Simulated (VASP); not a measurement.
Write the native input for VASP 6.6.1 that does the following.

```
Task                   : relaxation of cell and atoms
Functional             : PBE
Potentials or basis    : VASP PAW PBE potentials, release 64 (Si, C)
Cutoff                 : 600 eV
k mesh                 : 14 × 14 × 4
Occupations            : gaussian, width 0.1 eV
Spin                   : no spin polarisation
Dipole correction      : no
Further INCAR settings : ALGO = Normal; EDIFF = 1e-06; IBRION = 2; EDIFFG = -0.01; NSW = 100; ISIF = 3
```

The structure of Si5C lies in POSCAR:

```
Si5C
1.0
    2.7148010627      0.0000000000      0.0000000000
    0.0000000000      2.7148010627      0.0000000000
    0.0000000000      0.0000000000     10.4158395724
Si C
5 1
Direct
    0.5000000000      0.5000000000      0.1144019066
    0.0000000000      0.0000000000      0.3162549157
    0.5000000000      0.5000000000      0.5000000000
    0.0000000000      0.0000000000      0.6837450843
    0.5000000000      0.5000000000      0.8855980934
    0.0000000000      0.0000000000      0.0000000000
```

One way to write it, as run:

INCAR

```
PREC = Accurate
ENCUT = 600
EDIFF = 1E-6
ISMEAR = 0
SIGMA = 0.1
LREAL = F
LASPH = T
NELM = 100
ALGO = Normal
ISIF = 3
LWAVE = F
LCHARG = F
GGA = PE
IBRION = 2
NSW = 100
EDIFFG = -0.01
```

KPOINTS

```
regular mesh
0
Gamma
  14 14 4
```

Potentials or basis: VASP PAW PBE potentials, release 64 (Si, C).

Command:

```sh
$ cat potpaw_PBE.64/Si/POTCAR potpaw_PBE.64/C/POTCAR > POTCAR
$ mpirun -np 1 vasp_std > vasp.out
```

It gave:

```
Relaxed volume                        : 12.66 Å³/atom
Relaxed cell                          : a = 2.757 Å, b = 2.757 Å, c = 9.998 Å, α = 90.00°, β = 90.00°, γ = 90.00°
Space group after relaxing (to 0.1 Å) : P4/mmm (No. 123)
Energy gained by relaxing             : 4.7 meV/atom
Ionic steps                           : 12
Pressure after relaxing               : 0.0 GPa
Largest force after relaxing          : 0.007 eV/Å
```

Caveat: the highest band isn't always empty, so the run may have too few bands.

Run time: 12 min on 1 thread of Intel(R) Xeon(R) Platinum 8375C CPU @ 2.90GHz (Ice Lake), with other jobs on the host, peak memory 0.3 GiB.

A closer look at the VASP input:

The output of the VASP run above holds a warning:

```
Your highest band is occupied at some k-points! Unless you are
performing a calculation for an insulator or semiconductor, without
unoccupied bands, you have included TOO FEW BANDS!! Please increase
the parameter NBANDS in file INCAR to ensure that the highest band
is unoccupied at all k-points. It is always recommended to include
a few unoccupied bands to accelerate the convergence of
molecular-dynamics runs (even for insulators or semiconductors),
since the presence of unoccupied bands improves wavefunction
prediction and helps to suppress 'band-crossings'.
```

With 16 bands the highest one wasn't always empty. A run without an empty band can't tell whether further states should be occupied, and if they should, its results are off.

So the calculation was run again with this line in the INCAR, all else as before:

```
NBANDS = 23
```

The warning no longer appears.

|  | first run | second run |
| --- | --- | --- |
| energy per atom, σ → 0 (eV) | -5.1350 | -5.1382 |
| relaxed volume per atom (Å³) | 12.66 | 12.58 |
| relaxed length of the first cell vector (Å) | 2.757 | 2.796 |
| relaxed length of the third cell vector (Å) | 9.998 | 9.656 |

With the change the energy per atom falls by 0.0032 eV. As far as this setting goes, the second run's values are the better ones. But the second run ends far from its input cell, whose plane waves it kept, so it should be relaxed again from there. The other settings and the input cell are as before, and weren't tested.

Both runs used VASP 6.6.1, the later one in a build with local bug fixes that don't change this comparison. The second took 31 min on one core of an Intel Xeon 6975P-C, on a shared host.
